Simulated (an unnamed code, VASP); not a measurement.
## Si63O (O_Si (A centre)): VASP beside the unnamed code

Wanted: the spread between two codes on one cell, functional and k mesh. Of the first pair: The structure shown is the start of the unnamed-code relaxation below; VASP solves that cell, so the two are compared at the walk's first step.

Method: plane waves, with VASP 6.6.1 beside it; PBE, in the unnamed code.

## (1) Set-up

The cell holds 64 atoms: 63 Si and 1 O. Its edges and angles: a = 10.940 Å, b = 10.940 Å, c = 10.940 Å, α = 90.0°, β = 90.0°, γ = 90.0°. It derives from Si (Si (Fd-3m)). Nearest the centre at fractional (0.500, 0.500, 0.500): O64 at 0.30 Å, Si16 at 2.11 Å, Si38 at 2.46 Å, Si60 at 2.51 Å, Si23 at 2.53 Å, Si19 at 3.60 Å, Si12 at 3.60 Å, Si50 at 3.65 Å.

As a file:

```xyz
64
Lattice="10.9396 0.0000 0.0000 0.0000 10.9396 0.0000 0.0000 0.0000 10.9396" Properties=species:S:1:pos:R:3 pbc="T T T"
Si   10.8907    0.0373   10.6459
Si    0.1211    2.8839    2.9653
Si    2.8774    0.1125    2.4961
Si    2.9512    2.5270   10.9387
Si    1.3344    1.3556    1.0695
Si    1.1505    4.2146    4.2765
Si    4.1447    1.3372    4.3978
Si    4.3757    4.2253    1.3789
Si    0.2388   10.8121    5.5992
Si   10.6539    2.6462    8.2277
Si    2.6447    0.0112    7.9188
Si    3.0000    2.8515    5.3918
Si    1.5946    1.4071    6.6454
Si    1.5283    4.1883    9.8103
Si    4.3664    1.5058    9.6056
Si    4.3189    4.3082    6.8103
Si    0.1826    5.5872   10.7325
Si   10.7201    8.0045    2.6926
Si    2.9493    5.3512    2.9080
Si    2.5391    8.2902    0.2106
Si    1.4621    7.0021    1.5995
Si    1.5358    9.8062    4.1853
Si    3.8263    6.7428    4.0325
Si    3.9403    9.3472    1.2528
Si   10.8666    5.2733    5.2552
Si   10.7643    8.0217    8.0440
Si    2.8455    5.7361    8.1220
Si    2.6642    7.9375    5.5865
Si    1.5044    6.5853    6.9255
Si    1.1154    9.6519    9.7139
Si    4.2269    6.5715    9.6343
Si    3.8225    9.4928    6.9107
Si    5.6573    0.1877   10.7995
Si    5.3523    2.4595    2.7530
Si    8.3458    0.2512    2.8185
Si    8.0557    2.5158   10.7988
Si    6.8651    1.4188    1.6617
Si    7.0992    4.2484    4.0961
Si    9.3616    1.2398    4.2738
Si    9.7373    4.3112    1.5056
Si    5.7683   10.9361    5.4996
Si    5.6789    2.9434    8.1518
Si    7.9461   10.7922    8.1668
Si    8.1982    2.9360    5.6923
Si    6.7876    1.5031    7.1002
Si    6.7382    3.8199    9.5520
Si    9.3052    1.5000    9.5383
Si    9.5704    4.3413    6.6559
Si    5.4500    5.2921    0.2409
Si    5.5158    7.9086    2.7503
Si    7.9890    5.4847    2.5269
Si    8.3807    8.2840    0.2296
Si    7.0775    6.9551    1.2320
Si    6.9136    9.7998    3.9226
Si    9.8659    6.8911    4.0739
Si    9.6889    9.7160    1.1315
Si    5.3557    7.9580    8.3316
Si    8.1477    5.3443    8.4712
Si    7.9919    8.2588    5.2654
Si    7.0844    6.7014    6.9394
Si    6.5776    9.6499    9.7008
Si    9.7484    6.6354    9.4373
Si    9.7344    9.4380    7.0510
O     5.3327    5.7160    5.3669
```

## (2) the unnamed code: relaxation, PBE

The unnamed code runs on its default PAW (the set named soft_2) files.

The two programs are compared at the cell with which this relaxation starts, whose forces are those of its first step.

Input file input.yaml:

```yaml
crystal:
  lattice:
    - [5.46978413, 0.0, 0.0]
    - [0.0, 5.46978413, 0.0]
    - [0.0, 0.0, 5.46978413]
  atoms:
    - { symbol: Si, position: [0.0, 0.0, 0.0] }
    - { symbol: Si, position: [0.0, 0.5, 0.5] }
    - { symbol: Si, position: [0.5, 0.0, 0.5] }
    - { symbol: Si, position: [0.5, 0.5, 0.0] }
    - { symbol: Si, position: [0.25, 0.25, 0.25] }
    - { symbol: Si, position: [0.25, 0.75, 0.75] }
    - { symbol: Si, position: [0.75, 0.25, 0.75] }
    - { symbol: Si, position: [0.75, 0.75, 0.25] }
  supercell: [2, 2, 2]
  defects: [{ substitution: { at: 56, symbol: O } }]
basis:
  ecutwfc: 420
  xc_grid: 2
hamiltonian:
  xc: pbe
kpoints:
  mp_grid: { grid: [1, 1, 1] }
scf:
  occupations: { method: fermi_dirac, width: 0.01 }
  max_iter: 80
output:
  forces: true
  charged_corrections: { epsilon: 12.98, static_epsilon: 12.98 }
relax:
  f_tol: 0.01
  max_steps: 80
  random_displacement: { amplitude: 0.3, seed: 3808 }
checkpoint:
  write: "../q0.relax_smeared.run"
  compress: false
  write_wavefunctions: true
  write_every: 100000
```

The run is started by

```
$ dft run input.yaml --threads 4 --pin off --max-ram 9420MiB --backend cpu --events-out ev --progress --plain --runs-dir out
```

Numbers of over 12 decimals in the logs are rounded to 6 here.

The program printed:

```text
Engine: dft, aarch64-unknown-linux-gnu
Pseudopotentials: kind: paw
Pseudopotential: Si, paw, valence charge 4, recommended cutoff 420 eV (normal), Si.paw
Pseudopotential: O, paw, valence charge 6, recommended cutoff 420 eV (normal), O.paw
Functional definition: PBE
  parameter kappa = 0.804
  parameter beta = 0.066725
  exchange = pbe_x(kappa = kappa, mu = beta*pi^2/3)
  correlation = pbe_c(beta = beta)
Crystal: 64 atoms, lattice volume = 1309.184 Å³
Basis set: ecut = 420 eV, 25677 PW (Γ), exchange–correlation on 150×150×150 points (8 copies of the dense FFT grid, shifted against one another)
Bands: 193, of which v1, the nominal top of the filled ones, is band 129 counted from 1 (128 counted from 0)
Symmetry: 1 space group operations
k-points: 1
Non-local potential: Si, projectors of the file, l = 0: 2, l = 1: 2, l = 2: 2
Non-local potential: O, projectors of the file, l = 0: 2, l = 1: 2, l = 2: 1
PAW form: soft (Blöchl's): semilocal exchange-correlation on the pseudo side does not see the compensation charge
PAW one-centre angular grid: Si, 110 points (default); XC on 64 Gauss nodes
PAW one-centre angular grid: O, 110 points (default); XC on 64 Gauss nodes
Initial density: superposition of atomic densities (neutral atoms: chi_scale 0, normalization atom), corrected by the library's trained network
Initial wavefunctions: pseudopotential atomic-orbital guess
Functional: x = pbe(κ = 0.804, μ = 0.219515), c = pbe(β = 0.066725)
SCF iter   1: F=—  HF=-40581.702066 eV  |F-HF|=—  |Δ(HF+E_count)|=         —  Δρ=4.43e-3  dr2=6.04e-1  ethr=1.77e-3  ⟨swp⟩=6.0  Hψ=892  notcnv=0  defer=35
preconditioner: auto → Resta (q_TF=auto, 2.081 Å⁻¹)  ε∞=5.8  [insulator: Δε(μ)=0.100 eV  Ē_g=7.517 eV  σ=0.010 eV  W_gap=0.99  n_scr=202 (ndim 8)  ℏωp=16.4 eV  f_vac=0.000  D(μ)=2.71/eV (n_scr^D=6)  ε∞_Penn≈5.8]
SCF iter   2: F=—  HF=-40581.622920 eV  |F-HF|=—  |Δ(HF+E_count)|=   7.91e-2  Δρ=2.48e-3  dr2=1.60e-1  ethr=2.34e-4  ⟨swp⟩=1.0  Hψ=222  notcnv=0  defer=51
SCF iter   3: F=—  HF=-40581.597530 eV  |F-HF|=—  |Δ(HF+E_count)|=   2.54e-2  Δρ=4.10e-4  dr2=3.87e-3  ethr=6.19e-5  ⟨swp⟩=4.0  Hψ=275  notcnv=0  defer=55
SCF iter   4: F=—  HF=-40581.598612 eV  |F-HF|=—  |Δ(HF+E_count)|=   1.08e-3  Δρ=1.30e-4  dr2=5.15e-4  ethr=1.50e-6  ⟨swp⟩=2.0  Hψ=218  notcnv=0  defer=55
SCF iter   5: F=—  HF=-40581.598178 eV  |F-HF|=—  |Δ(HF+E_count)|=   4.34e-4  Δρ=4.39e-5  dr2=8.22e-5  ethr=1.99e-7  ⟨swp⟩=2.0  Hψ=265  notcnv=0  defer=55
SCF iter   6: F=—  HF=-40581.598205 eV  |F-HF|=—  |Δ(HF+E_count)|=   2.67e-5  Δρ=1.71e-5  dr2=1.49e-5  ethr=3.19e-8  ⟨swp⟩=2.0  Hψ=206  notcnv=0  defer=55
SCF iter   7: F=-40581.598208 eV  HF=-40581.598208 eV  |F-HF|=1.94e-7  |Δ(HF+E_count)|=   3.45e-6  Δρ=4.64e-6  dr2=5.98e-7  ethr=9.69e-10  ⟨swp⟩=3.0  Hψ=592  notcnv=0
SCF 1 converged in 7 iterations: F = -40581.598208 eV  dr2 = 5.98e-7
  greatest PAW one-centre occupation: 0.883 electrons in one spin orbital (limit 2), on the O atom at site 56 (counted from 0), in its partial waves of l = 0
relax step   1: F+E_penalty+E_count = -40581.59820834 eV  Δ(F+E_penalty+E_count) = +0.000e0 eV  max|allowed force component| = 9.278e0 eV/Å  Δτ_max = 0.0000 Å  (7 SCF iters, dr2 threshold 2.50e-6 eV, accepted)
Initial density: handed on by an earlier stage of this run
Initial wavefunctions: those handed on with the density
iter 1 solved again at ethr=1.72e-3 eV; its pass at ethr=3.10e-3 eV (dr2=4.45e0 eV) is discarded
SCF iter   1: F=—  HF=-40607.342404 eV  |F-HF|=—  |Δ(HF+E_count)|=         —  Δρ=1.40e-2  dr2=4.45e0  ethr=1.72e-3  ⟨swp⟩=1.0  Hψ=960  notcnv=0  defer=43
preconditioner: auto → Resta (q_TF=auto, 2.081 Å⁻¹)  ε∞=5.6  [insulator: Δε(μ)=0.190 eV  Ē_g=7.652 eV  σ=0.010 eV  W_gap=1.00  n_scr=202 (ndim 8)  ℏωp=16.4 eV  f_vac=0.000  D(μ)=0.03/eV (n_scr^D=0)  ε∞_Penn≈5.6]
SCF iter   2: F=—  HF=-40606.365322 eV  |F-HF|=—  |Δ(HF+E_count)|=   9.77e-1  Δρ=6.96e-3  dr2=9.32e-1  ethr=1.72e-3  ⟨swp⟩=2.0  Hψ=246  notcnv=0  defer=43
SCF iter   3: F=—  HF=-40606.150503 eV  |F-HF|=—  |Δ(HF+E_count)|=   2.15e-1  Δρ=1.01e-3  dr2=2.07e-2  ethr=3.61e-4  ⟨swp⟩=3.0  Hψ=269  notcnv=0  defer=52
SCF iter   4: F=—  HF=-40606.152349 eV  |F-HF|=—  |Δ(HF+E_count)|=   1.85e-3  Δρ=4.60e-4  dr2=6.70e-3  ethr=8.01e-6  ⟨swp⟩=2.0  Hψ=332  notcnv=0  defer=52
SCF iter   5: F=—  HF=-40606.152051 eV  |F-HF|=—  |Δ(HF+E_count)|=   2.99e-4  Δρ=1.22e-4  dr2=4.13e-4  ethr=2.60e-6  ⟨swp⟩=2.0  Hψ=145  notcnv=0  defer=52
SCF iter   6: F=—  HF=-40606.152154 eV  |F-HF|=—  |Δ(HF+E_count)|=   1.04e-4  Δρ=3.04e-5  dr2=2.14e-5  ethr=1.60e-7  ⟨swp⟩=3.0  Hψ=314  notcnv=0  defer=52
SCF iter   7: F=-40606.152169 eV  HF=-40606.152169 eV  |F-HF|=2.88e-7  |Δ(HF+E_count)|=   1.49e-5  Δρ=9.62e-6  dr2=2.76e-6  ethr=8.29e-9  ⟨swp⟩=3.0  Hψ=433  notcnv=0
SCF 2 converged in 7 iterations: F = -40606.152169 eV  dr2 = 2.76e-6
[...]
atom  38  Si     0.00049106     0.00097319     0.00306070
  atom  39  Si    -0.00036331    -0.00032006     0.00273180
  atom  40  Si    -0.00064514     0.00046324    -0.00324850
  atom  41  Si     0.00027591     0.00038847    -0.00021718
  atom  42  Si     0.00124845    -0.00514852     0.00334905
  atom  43  Si    -0.00122962     0.00445046     0.00332532
  atom  44  Si    -0.00431081    -0.00609302     0.00226336
  atom  45  Si     0.00619724    -0.00082682     0.00040768
  atom  46  Si     0.00540296     0.00008135     0.00254180
  atom  47  Si    -0.00029635    -0.00023834    -0.00059251
  atom  48  Si     0.00631124     0.00160861    -0.00139757
  atom  49  Si     0.00021645     0.00115130    -0.00185972
  atom  50  Si    -0.00016292     0.00219609    -0.00492678
  atom  51  Si    -0.00527655     0.00101293    -0.00469564
  atom  52  Si    -0.00174077     0.00289641     0.00255125
  atom  53  Si     0.00666543     0.00125039    -0.00330645
  atom  54  Si     0.00607927     0.00466372    -0.00039955
  atom  55  Si     0.00725446     0.00007699     0.00291896
  atom  56  Si     0.00144548    -0.00007944    -0.00104654
  atom  57  O      0.00123730    -0.00409584    -0.00270826
  atom  58  Si     0.00536894    -0.00144822     0.00040196
  atom  59  Si    -0.00306076    -0.00288255     0.00612183
  atom  60  Si    -0.00460759     0.00142840    -0.00200556
  atom  61  Si    -0.00214074     0.00068602     0.00152371
  atom  62  Si     0.00296405     0.00293014     0.00375865
  atom  63  Si    -0.00110894    -0.00164580     0.00259235
  atom  64  Si    -0.00134695     0.00425051    -0.00031229
  max |Σ_I F_I| component: 4.15e-5 eV/Å
--- Band table (eV) ---
  k-point 0: bands = [... 125 lower, 5.4412, 5.7693, 5.7833, 5.9276, 6.5891, 6.6924, 6.7580, 6.7642, ... 60 higher]
--- Relaxed structure (11 steps of the walk, 11 accepted, 0 SCFs on fresh bases) ---
  F+E_penalty+E_count = -40616.02111526 eV   max|allowed force component| = 7.477e-3 eV/Å
  atoms:
    - { symbol: Si, position: [0.00293849, 0.000190078, 0.00104015] }
    - { symbol: Si, position: [0.00137229, 0.247452, 0.248299] }
    - { symbol: Si, position: [0.255229, -0.00125348, 0.250546] }
    - { symbol: Si, position: [0.255238, 0.249682, -0.000440994] }
    - { symbol: Si, position: [0.130514, 0.123965, 0.124802] }
    - { symbol: Si, position: [0.124208, 0.372645, 0.373501] }
    - { symbol: Si, position: [0.378294, 0.125421, 0.375877] }
    - { symbol: Si, position: [0.378268, 0.375097, 0.126204] }
    - { symbol: Si, position: [0.00528892, 0.000214147, 0.501058] }
    - { symbol: Si, position: [0.00429437, 0.250157, 0.751056] }
    - { symbol: Si, position: [0.255285, 0.00161853, 0.751507] }
    - { symbol: Si, position: [0.251319, 0.250781, 0.498178] }
    - { symbol: Si, position: [0.130406, 0.125880, 0.626957] }
    - { symbol: Si, position: [0.130353, 0.374287, 0.875368] }
    - { symbol: Si, position: [0.381374, 0.131071, 0.870140] }
    - { symbol: Si, position: [0.370024, 0.393934, 0.607285] }
    - { symbol: Si, position: [0.00528042, 0.500203, 0.00104915] }
    - { symbol: Si, position: [0.00427183, 0.750254, 0.250975] }
    - { symbol: Si, position: [0.251254, 0.497330, 0.251571] }
    - { symbol: Si, position: [0.255269, 0.750692, 0.0024491] }
    - { symbol: Si, position: [0.130379, 0.626145, 0.126709] }
    - { symbol: Si, position: [0.130333, 0.874510, 0.375109] }
    - { symbol: Si, position: [0.369934, 0.606407, 0.394762] }
    - { symbol: Si, position: [0.381329, 0.869317, 0.131923] }
[...]
- { symbol: Si, position: [0.878259, 0.874726, 0.126481] }
    - { symbol: O, position: [0.412030, 0.500384, 0.501212] }
    - { symbol: Si, position: [0.502697, 0.748822, 0.749581] }
    - { symbol: Si, position: [0.755875, 0.500341, 0.752333] }
    - { symbol: Si, position: [0.755908, 0.751572, 0.501128] }
    - { symbol: Si, position: [0.640258, 0.632185, 0.632947] }
    - { symbol: Si, position: [0.629629, 0.874749, 0.875569] }
    - { symbol: Si, position: [0.879073, 0.626651, 0.878646] }
    - { symbol: Si, position: [0.879097, 0.877803, 0.627482] }
```

It took 67 s on 4 threads of Arm Neoverse V2, shared host; peak memory 1.1 GiB.

## (3) VASP: single point, PBE, start cell, pair 1

The same cell, functional, mesh and smearing now go to VASP, with its own data sets.

Lines of VASP's logs that name or quote its potential files are left out.

Input file INCAR:

```
SYSTEM = Si63O
PREC = Accurate
ENCUT = 520
EDIFF = 1E-06
NELM = 120
ISMEAR = -1
SIGMA = 0.01
LREAL = Auto
ALGO = Normal
GGA = PE
NBANDS = 176
LORBIT = 11
LWAVE = .FALSE.
LCHARG = .FALSE.
ISIF = 2
LASPH = .TRUE.
GGA_COMPAT = .FALSE.
EFERMI = MIDGAP
NCORE = 2
```

Input file POSCAR:

```
Si63O
1.0
   10.9395682521      0.0000000000      0.0000000000
    0.0000000000     10.9395682521      0.0000000000
    0.0000000000      0.0000000000     10.9395682521
Si O
63 1
Direct
    0.9955340102      0.0034090925      0.9731583557
    0.0110739288      0.2636239323      0.2710664563
    0.2630230859      0.0102861463      0.2281679626
    0.2697703357      0.2309955879      0.9999191010
    0.1219834247      0.1239161335      0.0977645530
    0.1051669475      0.3852619137      0.3909179870
    0.3788764698      0.1222346229      0.4020068159
    0.3999923854      0.3862391918      0.1260494901
    0.0218252672      0.9883463408      0.5118275119
    0.9738876349      0.2418909905      0.7521041791
    0.2417550619      0.0010226181      0.7238654047
    0.2742377881      0.2606634864      0.4928682628
    0.1457670873      0.1286225350      0.6074600795
    0.1397041423      0.3828554202      0.8967743309
    0.3991407978      0.1376456516      0.8780582358
    0.3947920887      0.3938219407      0.6225408392
    0.0166926149      0.5107326790      0.9810735675
    0.9799406160      0.7317048366      0.2461333883
    0.2695987567      0.4891565989      0.2658225565
    0.2321030356      0.7578193955      0.0192509426
    0.1336544520      0.6400701416      0.1462139970
    0.1403876245      0.8963950655      0.3825839287
    0.3497671857      0.6163644528      0.3686145474
    0.3601843244      0.8544384737      0.1145233497
    0.9933288958      0.4820352027      0.4803834922
    0.9839825489      0.7332729058      0.7353137541
    0.2601108137      0.5243454648      0.7424426461
    0.2435423354      0.7255756184      0.5106673199
    0.1375160304      0.6019727514      0.6330707794
    0.1019603310      0.8822903041      0.8879641112
    0.3863893805      0.6007091732      0.8806817397
    0.3494211025      0.8677444833      0.6317169783
    0.5171441751      0.0171534192      0.9871984893
    0.4892583397      0.2248219439      0.2516511563
    0.7629025029      0.0229605954      0.2576404237
    0.7363824435      0.2299737926      0.9871331302
    0.6275477095      0.1296972575      0.1518976766
    0.6489482799      0.3883488728      0.3744268426
    0.8557597324      0.1133275986      0.3906719078
    0.8901010328      0.3940951691      0.1376243527
    0.5272860745      0.9996850881      0.5027223994
    0.5191142712      0.2690616240      0.7451687134
    0.7263670574      0.9865268906      0.7465356778
    0.7494114769      0.2683831695      0.5203410106
    0.6204678140      0.1374025890      0.6490349378
    0.6159464290      0.3491795939      0.8731609676
    0.8505960917      0.1371213164      0.8719073532
    0.8748408328      0.3968430837      0.6084199894
    0.4981879426      0.4837608650      0.0220238125
    0.5042079242      0.7229382200      0.2514120244
    0.7302843966      0.5013664044      0.2309876351
    0.7660924825      0.7572555707      0.0209864772
    0.6469664832      0.6357755480      0.1126144078
    0.6319823452      0.8958148781      0.3585674416
    0.9018519536      0.6299273281      0.3724040937
    0.8856783720      0.8881492191      0.1034335153
    0.4895686810      0.7274483615      0.7616040056
    0.7447954812      0.4885324427      0.7743608161
    0.7305471126      0.7549505437      0.4813152474
    0.6475971297      0.6125856931      0.6343434073
    0.6012685189      0.8821097668      0.8867604988
    0.8911128644      0.6065495317      0.8626712483
    0.8898306383      0.8627415436      0.6445403363
    0.4874700607      0.5225060869      0.4905914819
```

Input file KPOINTS:

```
Automatic mesh
0
Gamma
1 1 1
0 0 0
```

Potentials, in the order of the species: Si and O (PBE family, release 64).

The run is started by

```
$ mpirun -np 8 vasp_gam
```

The program printed:

```text
[banner, memory and clock lines left out]
running    8 mpi-ranks, on    1 nodes
[...]
LDA part: xc-table for (Slater+PW92), standard interpolation
 POSCAR, INCAR and KPOINTS ok, starting setup
[...]
entering main loop
       N       E                     dE             d eps       ncg     rms          rms(c)
DAV:   1     0.132991440454E+04    0.13299E+04   -0.11274E+05   352   0.129E+03
DAV:   2    -0.140755149990E+03   -0.14707E+04   -0.13594E+04   456   0.213E+02
DAV:   3    -0.311456325815E+03   -0.17070E+03   -0.16327E+03   440   0.650E+01
DAV:   4    -0.317610595676E+03   -0.61543E+01   -0.60972E+01   432   0.143E+01
[...]
DAV:  16    -0.307444039096E+03   -0.61050E-05   -0.10001E-05   456   0.866E-03    0.710E-03
DAV:  17    -0.307444040268E+03   -0.11724E-05   -0.34097E-06   336   0.386E-03    0.427E-03
DAV:  18    -0.307444040344E+03   -0.76281E-07   -0.14937E-06   248   0.279E-03
   1 F= -.30744404E+03 E0= -.30744050E+03  d E =-.708559E-02
```

Parts of OUTCAR (step 3):

```text
  Total       47.6625076     47.0357107     51.5234298     -9.2157619      8.9196379    -14.9372450
  in kB       58.3293213     57.5622480     63.0543134    -11.2782387     10.9158425    -18.2801830
  external PRESSURE =      59.6486276 kB  Pullay stress =       0.0000000 kB

 POSITION                                       TOTAL-FORCE (eV/Angst)
 -----------------------------------------------------------------------------------
     10.89071      0.03729     10.64593        -2.913636      4.486084      2.235912
      0.12114      2.88393      2.96535        -2.461648     -2.860731     -2.495659
      2.87736      0.11253      2.49606        -0.783276     -0.507247      1.137499
      2.95117      2.52699     10.93868        -0.739636      2.801196      0.234083
      1.33445      1.35559      1.06950         0.074143      0.237087      2.232287
      1.15048      4.21460      4.27647         9.241066     -4.382600     -4.090701
      4.14475      1.33719      4.39778         1.005404     -2.065779     -2.387916
      4.37574      4.22529      1.37893        -5.970289     -6.827945      5.917354
      0.23876     10.81208      5.59917        -2.703704      1.048059      0.340195
     10.65391      2.64618      8.22769         2.833793      1.855819     -1.658482
      2.64470      0.01119      7.91878        -0.149079      0.421535      4.411065
      3.00004      2.85155      5.39177        -2.200894      2.060368      1.559899
      1.59463      1.40708      6.64535        -1.674761      1.967775      0.376202
      1.52830      4.18827      9.81032         1.242439     -1.976949     -2.577238
[...]
-----------------------------------------------------------------------------------
    total drift:                               -0.010268      0.003481     -0.001850

  FREE ENERGIE OF THE ION-ELECTRON SYSTEM (eV)
  ---------------------------------------------------
  free  energy   TOTEN  =      -307.4440403442 eV

  energy  without entropy=     -307.4369547501  energy(sigma->0) =     -307.44049755

[... 2 further parts left out ...]
```

The run ends at a pressure of 5.96 GPa, with forces up to 11 eV/Å.

## (4) Comparison

Known differences besides the potentials themselves: the cutoff is 420 eV in the unnamed code and 520 eV in VASP (PREC = Accurate, projectors in real space). Total energies have different zeros and are not compared.

Forces on 7 of the 64 atoms, those with the largest forces and the largest differences (eV/Å; atoms numbered as in POSCAR):

```
atom        unnamed x, y, z           VASP x, y, z
 Si6  9.278, -4.406, -4.110  9.241, -4.383, -4.091
 Si8  -6.003, -6.857, 5.951  -5.970, -6.828, 5.917
Si18   3.302, 5.217, -4.028   3.293, 5.197, -4.004
Si25   -3.042, 6.405, 4.487   -3.014, 6.373, 4.464
Si30  4.167, -4.297, -4.612  4.150, -4.278, -4.599
Si46    3.126, 4.579, 5.186    3.110, 4.566, 5.160
Si49   6.128, 5.284, -6.530   6.092, 5.253, -6.497
```

The forces differ by 12 meV/Å r.m.s., which is 0.4 % of the r.m.s. force of 2.888 eV/Å (both taken over all components).

(Part 1 of 3 ends here.)

[Lines on the potential files, build, host, timing and source positions are cut from VASP's logs without a mark.]

[Logs are printed without paths, hosts, clocks, repeated set-up lines and the standing remarks that a program may print on its own settings, such as how far it seeks lower states.]

[Hosts, paths, dates, database ids (printed as entryN), source tags and the programs' standing remarks are cut or masked in the printed files.]
